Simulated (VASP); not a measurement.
# Al3Pd (Pm-3m) in VASP: settings compared, part 2 of 2

VASP 6.6.1. Earlier steps stand in the parts before.

### Step 4. Relaxation of cell and atoms, PBE+D3(BJ)

File INCAR:

```
ALGO     = Normal         # electronic algorithm
EDIFF    = 1E-7           # SCF threshold, eV
EDIFFG   = -0.1           # ionic threshold
ENCUT    = 500            # plane-wave cutoff, eV
GGA      = PE             # functional
GGA_COMPAT= False        
IBRION   = 2              # ionic algorithm
ISIF     = 3              # what is computed and relaxed
ISMEAR   = 0              # smearing method
IVDW     = 12             # dispersion correction
LASPH    = True           # aspherical terms in the spheres
LCHARG   = False          # write CHGCAR
LREAL    = False          # projectors in reciprocal space
LWAVE    = False          # write WAVECAR
NELM     = 120            # most SCF steps
NELMIN   = 4            
NSW      = 80             # ionic steps
PREC     = Accurate       # precision mode
SIGMA    = 0.3            # smearing width, eV
```

File KPOINTS:

```
k-points
0
Gamma
  4 4 4
```

File POSCAR:

```
Al3Pd
1.0
    3.9469100000      0.0000000000      0.0000000000
    0.0000000000      3.9469100000      0.0000000000
    0.0000000000      0.0000000000      3.9469100000
Al Pd
3 1
Direct
    0.0000000000      0.5000000000      0.5000000000
    0.5000000000      0.0000000000      0.5000000000
    0.5000000000      0.5000000000      0.0000000000
    0.0000000000      0.0000000000      0.0000000000
```

Potentials or basis: VASP PAW PBE potentials, release 64 (Al, Pd).

Run with:

```bash
$ cat potpaw_PBE.64/Al/POTCAR potpaw_PBE.64/Pd/POTCAR > POTCAR
$ mpirun -np 1 vasp_std > vasp.out
```

OUTCAR:

```text
EDIFF = 1E-7
   EDIFFG = -0.1
   ENCUT = 500
   GGA = PE
   IBRION = 2
   ISIF = 3
   ISMEAR = 0
   IVDW = 12
   LASPH = True
   LREAL = False
   NELM = 120
   NELMIN = 4
   NSW = 80
   PREC = Accurate
 IVDW          = 12

 ion  position               nearest neighbor table
   1  0.000  0.500  0.500-   2 2.79   3 2.79   4 2.79   3 2.79   4 2.79   2 2.79   4 2.79   4 2.79
                             2 2.79   3 2.79   3 2.79   2 2.79
   2  0.500  0.000  0.500-   1 2.79   3 2.79   4 2.79   3 2.79   4 2.79   1 2.79   3 2.79   3 2.79
                             1 2.79   4 2.79   4 2.79   1 2.79
   3  0.500  0.500  0.000-   1 2.79   2 2.79   4 2.79   1 2.79   2 2.79   2 2.79   4 2.79   2 2.79
                             1 2.79   4 2.79   1 2.79   4 2.79
   4  0.000  0.000  0.000-   1 2.79   2 2.79   3 2.79   1 2.79   2 2.79   1 2.79   3 2.79   1 2.79
                             2 2.79   3 2.79   2 2.79   3 2.79

  LATTYP: Found a simple cubic cell.
 ALAT       =     3.9469100000

  Lattice vectors:

[... 188 lines left out ...]
      9       6.9903      2.00000
     10       9.3838      1.81285
     11      11.0913      0.00000
     12      11.0913      0.00000
     13      15.1195      0.00000
[... 225 lines left out ...]
--------------------------------------- Ionic step        3  -------------------------------------------

 number of electron      19.0000009 magnetization

 Free energy of the ion-electron system (eV)
  ---------------------------------------------------
  ext. energy  EPLUGINS =         0.00000000
  ---------------------------------------------------
  free energy    TOTEN  =       -17.87049620 eV

  energy without entropy =      -17.83462861  energy(sigma->0) =      -17.85256240

 E-fermi :  10.0207     XC(G=0): -11.1863

 val. band max:        9.6835123576   @ k =   0.0000   0.0000   0.0000
 cond. band min:      10.1686018298   @ k =   0.5000   0.0000   0.0000
 fundamental gap:      0.4850894722
 Fermi energy:        10.0207453302

 k-point     1 :       0.0000    0.0000    0.0000
  band No.  band energies     occupation
      1      -1.6220      2.00000
      2       4.4746      2.00000
      3       4.4746      2.00000
      4       5.8877      2.00000
      5       5.8877      2.00000
      6       5.8877      2.00000
      7       7.2842      2.00000
      8       7.2842      2.00000
      9       7.2842      2.00000
     10       9.6835      1.88810
     11      11.5865      0.00000
     12      11.5865      0.00000
     13      15.5885      0.00000
[... 177 lines left out ...]
  FREE ENERGIE OF THE ION-ELECTRON SYSTEM (eV)
  ---------------------------------------------------
  free  energy   TOTEN  =       -19.6094151537 eV

  energy  without entropy=      -19.5735475648  energy(sigma->0) =      -19.59148136

 reached required accuracy - stopping structural energy minimisation
```

OSZICAR:

```text
N       E                     dE             d eps       ncg     rms          rms(c)
DAV:   1     0.584361810300E+02    0.58436E+02   -0.75494E+03   260   0.117E+03
DAV:   2    -0.164860322791E+02   -0.74922E+02   -0.70847E+02   305   0.204E+02
DAV:   3    -0.184132786788E+02   -0.19272E+01   -0.19044E+01   320   0.340E+01
[... 27 lines left out ...]
DAV:   4    -0.178705369071E+02    0.46115E-03   -0.33889E-03   260   0.398E-01    0.612E-02
DAV:   5    -0.178705048097E+02    0.32097E-04   -0.40648E-04   270   0.249E-01    0.472E-02
DAV:   6    -0.178704959545E+02    0.88552E-05   -0.64384E-05   270   0.904E-02    0.877E-03
DAV:   7    -0.178704962322E+02   -0.27776E-06   -0.19200E-06   280   0.109E-02    0.157E-03
DAV:   8    -0.178704961987E+02    0.33501E-07   -0.16507E-07   160   0.330E-03
   3 F= -.19609415E+02 E0= -.19591481E+02  d E =-.178341E-01
```

CONTCAR:

```text
Al3Pd
   1.00000000000000
     3.9101845037173089    0.0000000000000000    0.0000000000000000
    -0.0000000000000000    3.9101845037173089    0.0000000000000000
    -0.0000000000000000   -0.0000000000000000    3.9101845037173089
  Al              Pd
     3     1
Direct
     0.0000000000000000    0.5000000000000000    0.5000000000000000
     0.5000000000000000    0.0000000000000000    0.5000000000000000
     0.5000000000000000    0.5000000000000000    0.0000000000000000
     0.0000000000000000    0.0000000000000000    0.0000000000000000

  0.00000000E+00  0.00000000E+00  0.00000000E+00
  0.00000000E+00  0.00000000E+00  0.00000000E+00
  0.00000000E+00  0.00000000E+00  0.00000000E+00
  0.00000000E+00  0.00000000E+00  0.00000000E+00
```

Run time: 41 s. Hardware: 1 thread of Intel Xeon (Emerald Rapids), shared host; peak memory 0.17 GiB.

What came out:

| Property | Result |
| --- | --- |
| Free energy | -19.6094 eV |
| Relaxed volume | 14.95 Å³/atom |
| Relaxed cell | a = 3.910 Å, b = 3.910 Å, c = 3.910 Å, α = 90.00°, β = 90.00°, γ = 90.00° |
| Space group after relaxing (to 0.1 Å) | Pm-3m (No. 221) |
| Energy gained by relaxing | 4.5 meV/atom |
| Ionic steps | 3 |
| Pressure after relaxing | 0.0 GPa |
| Dispersion energy per atom | -0.435 eV |

The path:
```csv
step,energy change (eV),largest force (eV/Å),pressure (GPa),volume (Å³)
1,0.0000,0.0000,-3.26,61.49
2,-0.0105,0.0000,2.31,58.74
3,-0.0178,0.0000,0.00,59.78
```

Final structure:
```
Al Pd
1.0
     3.91018    0.00000    0.00000
     0.00000    3.91018    0.00000
     0.00000    0.00000    3.91018
Al Pd
3 1
Direct
  0.00000 0.50000 0.50000
  0.50000 0.00000 0.50000
  0.50000 0.50000 0.00000
  0.00000 0.00000 0.00000
```

Caveat: the k points lie up to 0.40 Å⁻¹ apart in the final cell; the highest band isn't always empty, so the run may have too few bands; so wide a smearing shifts energies and pressures.

### Step 5. The runs side by side

```csv
task,level,cell,pressure (GPa),relaxed volume (Å³/atom)
relaxation of cell and atoms,RPBE,"relaxed from a = 3.947 Å, 4 atoms",0.0,15.86
single point,PBE+D3(BJ),"a = 3.911 Å, 4 atoms",0.0,-
relaxation of cell and atoms,PBE+D3(BJ),"relaxed from a = 3.947 Å, 4 atoms",0.0,14.95
```

Alike in all rows: potentials or basis VASP PAW PBE potentials, release 64 (Al, Pd); no spin polarisation; k mesh 4 × 4 × 4; cutoff (eV) 500; smearing gaussian 0.3 eV.

Caveats: all runs use coarse meshes; so wide a smearing shifts energies and pressures; the highest band isn't always empty, so the run may have too few bands (at least some runs); the PAW data sets were made with another functional, which shifts forces and pressure a little (at least some runs).

Total energies depend on the potentials used, so only differences within one code and one set of settings carry meaning.

In VASP's log, the TOTEN of an electronic step leaves out the dispersion correction, which the final TOTEN includes.

Refining the calculation:

The output of some of the VASP runs behind these results holds a warning:

```
Your highest band is occupied at some k-points! Unless you are
performing a calculation for an insulator or semiconductor, without
unoccupied bands, you have included TOO FEW BANDS!! Please increase
the parameter NBANDS in file INCAR to ensure that the highest band
is unoccupied at all k-points. It is always recommended to include
a few unoccupied bands to accelerate the convergence of
molecular-dynamics runs (even for insulators or semiconductors),
since the presence of unoccupied bands improves wavefunction
prediction and helps to suppress 'band-crossings'.
```

With so few bands the highest one wasn't always empty. A run without an empty band can't tell whether further states should be occupied, and if they should, its results are off.

The runs in the next table were repeated with the change shown and all else as before. The warning no longer appears. No other runs are compared here.

| run | change | quantity | first run | second run |
| --- | --- | --- | --- | --- |
| Al3Pd, RPBE, 4×4×4 mesh; its input isn't in this part, but step 5 uses its results | NBANDS default → 19 | relaxed volume per atom (Å³) | 15.86 | 15.86 |
| step 4: Al3Pd, PBE+D3(BJ), 4×4×4 mesh | NBANDS default → 19 | relaxed volume per atom (Å³) | 14.95 | 14.95 |

The values in the table hardly move, which could only be known by checking.

All runs used VASP 6.6.1, the later ones in a build with local bug fixes. The second runs took 17 s to 30 s each on one core of an Intel Xeon, on a shared host.
